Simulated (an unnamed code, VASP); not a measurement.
# AsP (puckered PAs, 2 layers, AB): VASP beside the unnamed code, part 2 of 2

Aim: how closely do two programs agree when they are given the same cell, functional and k mesh? The structure shown is the start of the unnamed-code relaxation below; VASP solves that cell, so the two are compared at the walk's first step.

VASP 6.6.1 and the unnamed code.

So far: The structure; the unnamed code: relaxation, r2SCAN with D4.

### Step 3. VASP: single point, r2SCAN with D4, start cell

Level of this step: r2SCAN with D4; plane waves and PAW (P, As) (VASP).

The same cell, functional, mesh and smearing now go to VASP, with its own data sets.

Lines of VASP's logs that name or quote its potential files are left out.

Contents of INCAR:

```
SYSTEM = AsP
PREC = Accurate
ENCUT = 440
EDIFF = 1E-06
NELM = 300
ISMEAR = -1
SIGMA = 0.05
LREAL = .FALSE.
ALGO = Normal
METAGGA = R2SCAN
IVDW = 13
VDW_S6 = 1
VDW_S8 = 0.6018749
VDW_A1 = 0.51559235
VDW_A2 = 5.77342911
LASPH = .TRUE.
NBANDS = 28
LORBIT = 11
LWAVE = .FALSE.
LCHARG = .FALSE.
ISIF = 2
LDIPOL = .TRUE.
IDIPOL = 3
DIPOL = 0.5 0.5 0.5
LVHAR = .TRUE.
GGA_COMPAT = .FALSE.
EFERMI = MIDGAP
NELMDL = -8
LMIXTAU = .TRUE.
KPAR = 2
AMIX = 0.1
BMIX = 1E-04
```

Contents of POSCAR:

```
AsP
1.0
    4.6900000000      0.0000000000      0.0000000000
    0.0000000000      3.5000000000      0.0000000000
    0.0000000000      0.0000000000     46.8200000000
P As
4 4
Direct
    0.0900000000      0.0000000000      0.4154207604
    0.5900000000      0.5000000000      0.4658265698
    0.0900000000      0.5000000000      0.5341734302
    0.5900000000      0.0000000000      0.5845792396
    0.4100000000      0.5000000000      0.4175565997
    0.9100000000      0.0000000000      0.4636907305
    0.4100000000      0.0000000000      0.5363092695
    0.9100000000      0.5000000000      0.5824434003
```

Contents of KPOINTS:

```
Automatic mesh
0
Gamma
6 8 1
0 0 0
```

PAW data sets: P and As (PBE family, release 64).

Started as:

```sh
> mpirun -np 2 vasp_std
```

Numbers of over 12 decimals in the logs are rounded to 6 here.

What it wrote:

```text
[banner, memory and clock lines left out]
running    2 mpi-ranks, on    1 nodes
 distrk:  each k-point on    1 cores,    2 groups
 distr:  one band on    1 cores,    1 groups

 POSCAR found type information on POSCAR P As
 POSCAR found :  2 types and       8 ions
|                                                                             |
|               ----> ADVICE to this user running VASP <----                  |
|                                                                             |
|     You enforced a specific xc type in the INCAR file but a different       |
|     [... a line on the potential file left out ...]
|     I HOPE YOU KNOW WHAT YOU ARE DOING!                                     |
|                                                                             |

 LDA part: xc-table for (None), standard interpolation
 POSCAR, INCAR and KPOINTS ok, starting setup
 FFT: planning ... GRIDC
 FFT: planning ... GRID_SOFT
 FFT: planning ... GRID
 WAVECAR not read
 entering main loop
       N       E                     dE             d eps       ncg     rms          rms(c)
DAV:   1     0.234421458957E+03    0.23442E+03   -0.11080E+04  1136   0.863E+02
DAV:   2    -0.589298590696E+02   -0.29335E+03   -0.28496E+03  1744   0.177E+02
DAV:   3    -0.997564134523E+02   -0.40827E+02   -0.40624E+02  1340   0.739E+01
DAV:   4    -0.100996120003E+03   -0.12397E+01   -0.12343E+01  1528   0.162E+01
DAV:   5    -0.101024425965E+03   -0.28306E-01   -0.28265E-01  1604   0.220E+00
DAV:   6    -0.101025186172E+03   -0.76021E-03   -0.76011E-03  1596   0.379E-01
DAV:   7    -0.101025212750E+03   -0.26578E-04   -0.26577E-04  1680   0.535E-02
DAV:   8    -0.101025213484E+03   -0.73316E-06   -0.73275E-06  1324   0.809E-03    0.113E+01
DAV:   9    -0.950520735894E+02    0.59731E+01   -0.28597E-01  1152   0.300E+00    0.104E+01
DAV:  10    -0.781759299873E+02    0.16876E+02   -0.39790E+00  1208   0.995E+00    0.263E+00
DAV:  11    -0.859478272284E+02   -0.77719E+01   -0.95957E-01  1152   0.500E+00    0.157E+00
DAV:  12    -0.873179700411E+02   -0.13701E+01   -0.63572E-02  1388   0.128E+00    0.133E+00
DAV:  13    -0.913479057362E+02   -0.40299E+01   -0.29007E-01  1236   0.303E+00    0.106E+00
DAV:  14    -0.924054759957E+02   -0.10576E+01   -0.49584E-02  1420   0.120E+00    0.929E-01
[...]
DAV:  25    -0.939801894989E+02   -0.18541E-03   -0.14280E-04  1464   0.608E-02    0.268E-02
DAV:  26    -0.939801739579E+02    0.15541E-04   -0.18756E-05  1180   0.275E-02    0.165E-02
DAV:  27    -0.939802262744E+02   -0.52317E-04   -0.96883E-06  1196   0.215E-02    0.115E-02
DAV:  28    -0.939802885638E+02   -0.62289E-04   -0.17685E-05  1144   0.322E-02    0.813E-03
DAV:  29    -0.939802957619E+02   -0.71981E-05   -0.25866E-06   956   0.126E-02    0.567E-03
DAV:  30    -0.939802968154E+02   -0.10535E-05   -0.34925E-06   980   0.152E-02    0.437E-03
DAV:  31    -0.939802981198E+02   -0.13044E-05   -0.19642E-06   816   0.109E-02    0.256E-03
DAV:  32    -0.939802982495E+02   -0.12968E-06   -0.90270E-07   796   0.727E-03
   1 F= -.94860908E+02 E0= -.94860895E+02  d E =-.264886E-04
```

From OUTCAR (step 3):

```text
ion  position               nearest neighbor table
   1  0.090  0.000  0.415-   5 2.31   5 2.31   6 2.41
   2  0.590  0.500  0.466-   6 2.31   6 2.31   5 2.41
   3  0.090  0.500  0.534-   7 2.31   7 2.31   8 2.41
   4  0.590  0.000  0.585-   8 2.31   8 2.31   7 2.41
   5  0.410  0.500  0.418-   1 2.31   1 2.31   2 2.41
   6  0.910  0.000  0.464-   2 2.31   2 2.31   1 2.41
   7  0.410  0.000  0.536-   3 2.31   3 2.31   4 2.41
   8  0.910  0.500  0.582-   4 2.31   4 2.31   3 2.41

  LATTYP: Found a simple orthorhombic cell.
 ALAT       =     3.5000000000
 B/A-ratio  =     1.3400000000
 C/A-ratio  =    13.3771428571

 Subroutine GETGRP returns: Found  4 space group operations
 (whereof  2 operations were pure point group operations)

The static configuration has the point symmetry C_1h.
 The point group associated with its full space group is C_2v.

 Found     20 irreducible k-points:

   k-points           NKPTS =     20   k-points in BZ     NKDIM =     20   number of bands    NBANDS=     28

   dimension x,y,z NGX =    32 NGY =   24 NGZ =  320
   dimension x,y,z NGXF=    64 NGYF=   48 NGZF=  640

   ENCUT  =  440.0 eV  32.34 Ry    5.69 a.u.   8.02  5.99 80.08*2*pi/ulx,y,z

   NELECT =      40.0000    total number of electrons

 k-points in reciprocal lattice and weights: Automatic mesh
   0.00000000  0.00000000  0.00000000       0.021
   0.16666667  0.00000000  0.00000000       0.042
   0.33333333  0.00000000  0.00000000       0.042
   0.50000000  0.00000000  0.00000000       0.021
   0.00000000  0.12500000  0.00000000       0.042
   0.16666667  0.12500000  0.00000000       0.083
   0.33333333  0.12500000  0.00000000       0.083
   0.50000000  0.12500000  0.00000000       0.042
   0.00000000  0.25000000  0.00000000       0.042
[...]
0.33333333  0.50000000  0.00000000       0.042
   0.50000000  0.50000000  0.00000000       0.021

 dipolmoment           0.000000      0.000000     -0.000000 electrons x Angstroem

 average (electrostatic) potential at core
       1 -94.7047       2 -94.7383       3 -94.7383       4 -94.7047       5 -62.2648
       6 -62.2895       7 -62.2895       8 -62.2648

 E-fermi :  -2.2429

 k-point     1 :       0.0000    0.0000    0.0000
  band No.  band energies     occupation
    ...
     16      -4.9169      2.00000
     17      -4.6677      2.00000
     18      -4.1743      2.00000
     19      -3.1282      2.00000
     20      -2.6147      1.99882
     21      -1.8618      0.00098
     22      -1.7156      0.00005
     23      -1.2373      0.00000
     24      -1.0676      0.00000
     25      -0.4727      0.00000
    ...

 k-point     2 :       0.1667    0.0000    0.0000
  band No.  band energies     occupation
    ...
     16      -5.0003      2.00000
     17      -4.0827      2.00000
     18      -4.0418      2.00000
     19      -3.7004      2.00000
     20      -3.3271      2.00000
     21      -1.3965      0.00000
     22      -1.1272      0.00000
     23      -0.9851      0.00000
     24      -0.7848      0.00000
     25      -0.7595      0.00000
    ...

 k-point     3 :       0.3333    0.0000    0.0000
  band No.  band energies     occupation
    ...
     16      -5.2447      2.00000
     17      -4.9834      2.00000
     18      -4.3668      2.00000
     19      -3.1866      2.00000
     20      -3.1588      2.00000
     21      -1.3663      0.00000
     22      -1.3361      0.00000
     23      -1.0580      0.00000
     24      -0.9308      0.00000
     25      -0.2568      0.00000
    ...

  DFT-D4 for vdW energy calculation

  Edisp (eV):   -0.88061

  Total       2.71568    -0.95495    -2.24574     0.00000     0.00000     0.00000
  in kB       5.66131    -1.99076    -4.68163     0.00000     0.00000     0.00000
  external pressure =       -0.34 kB  Pullay stress =        0.00 kB

  energy-cutoff  :      440.00
  volume of cell :      768.55
      direct lattice vectors                 reciprocal lattice vectors
     4.690000000  0.000000000  0.000000000     0.213219616  0.000000000  0.000000000
     0.000000000  3.500000000  0.000000000     0.000000000  0.285714286  0.000000000
     0.000000000  0.000000000 46.820000000     0.000000000  0.000000000  0.021358394

 POSITION                                       TOTAL-FORCE (eV/Angst)
 -----------------------------------------------------------------------------------
      0.42210      0.00000     19.45000        -0.801849      0.000000      0.354058
      2.76710      1.75000     21.81000        -0.863454      0.000000     -0.341488
      0.42210      1.75000     25.01000        -0.863454      0.000000      0.341488
      2.76710      0.00000     27.37000        -0.801849      0.000000     -0.354058
      1.92290      1.75000     19.55000         0.797416      0.000000      0.069504
      4.26790      0.00000     21.71000         0.867887      0.000000     -0.009903
      1.92290      0.00000     25.11000         0.867887      0.000000      0.009903
      4.26790      1.75000     27.27000         0.797416      0.000000     -0.069504
 -----------------------------------------------------------------------------------
    total drift:                               -0.000120     -0.000000     -0.000000

  FREE ENERGIE OF THE ION-ELECTRON SYSTEM (eV)
  ---------------------------------------------------
  free  energy   TOTEN  =       -94.8609078172 eV

  energy  without entropy=      -94.8608813285  energy(sigma->0) =      -94.86089457

 vacuum level on the upper side and lower side of the slab         2.190         2.190

 total charge
# of ion       s       p       d       tot
------------------------------------------
    1        1.080   1.377   0.000   2.456
    2        1.081   1.374   0.000   2.455
    3        1.081   1.374   0.000   2.455
    4        1.080   1.377   0.000   2.456
    5        1.273   1.449   0.065   2.788
    6        1.276   1.444   0.066   2.786
    7        1.276   1.444   0.066   2.786
    8        1.273   1.449   0.065   2.788
--------------------------------------------------
tot          9.419  11.289   0.263  20.971

[... 3 further parts left out ...]
```

### Step 4. Side by side

Known differences besides the potentials themselves: VASP keeps PBE cores, the unnamed code makes them for the functional; the unnamed code cuts the interaction across the vacuum, VASP repeats the sheet with a dipole correction; the data sets hold 80 valence electrons in the unnamed code (on its default PAW (the set named soft_2) files) and 40 in VASP; the cutoff is 500 eV in the unnamed code and 440 eV in VASP. Total energies have different zeros and are not compared.

Forces (eV/Å; atoms numbered as in POSCAR):

```csv
atom,"unnamed code x, y, z","VASP x, y, z"
P1,"-0.809, 0.000, 0.346","-0.802, 0.000, 0.354"
P2,"-0.870, 0.000, -0.334","-0.863, 0.000, -0.341"
P3,"-0.870, 0.000, 0.334","-0.863, 0.000, 0.341"
P4,"-0.809, 0.000, -0.346","-0.802, 0.000, -0.354"
As5,"0.804, 0.000, 0.072","0.797, 0.000, 0.070"
As6,"0.874, 0.000, -0.012","0.868, 0.000, -0.010"
As7,"0.874, 0.000, 0.012","0.868, 0.000, 0.010"
As8,"0.804, 0.000, -0.072","0.797, 0.000, -0.070"
```

The forces differ by 5.0 meV/Å r.m.s., which is 1.0 % of the r.m.s. force of 0.502 eV/Å (both taken over all components). With vacuum in the cell, a pressure given here is an average over mostly empty space and none of the material.

### Step 5. Outcome

```json
{
 "r.m.s. force difference (single point, r2SCAN with D4, start cell)": "0.99 % of the r.m.s. force"
}
```

In words: The r.m.s. force difference is 0.99 % of the r.m.s. force (single point, r2SCAN with D4, start cell), within the 3 % picked in this series as the mark of a large difference. The data sets hold unlike numbers of valence electrons (80 in the unnamed code and 40 in VASP), so part of the differences comes from the potentials. VASP runs on this material, other cells of it included, that failed, at least at their first try: single point, r2SCAN (not converged). Such differences can come from data sets, numerical settings and the points named under the comparisons, not from the functional's error against experiment.

[Lines on the potential files, build, host, timing and source positions are cut from VASP's logs without a mark.]

[Logs are printed without paths, hosts, clocks, repeated set-up lines and the standing remarks that a program may print on its own settings, such as how far it seeks lower states.]

[Hosts, paths, dates, database ids (printed as entryN), source tags and the programs' standing remarks are cut or masked in the printed files.]
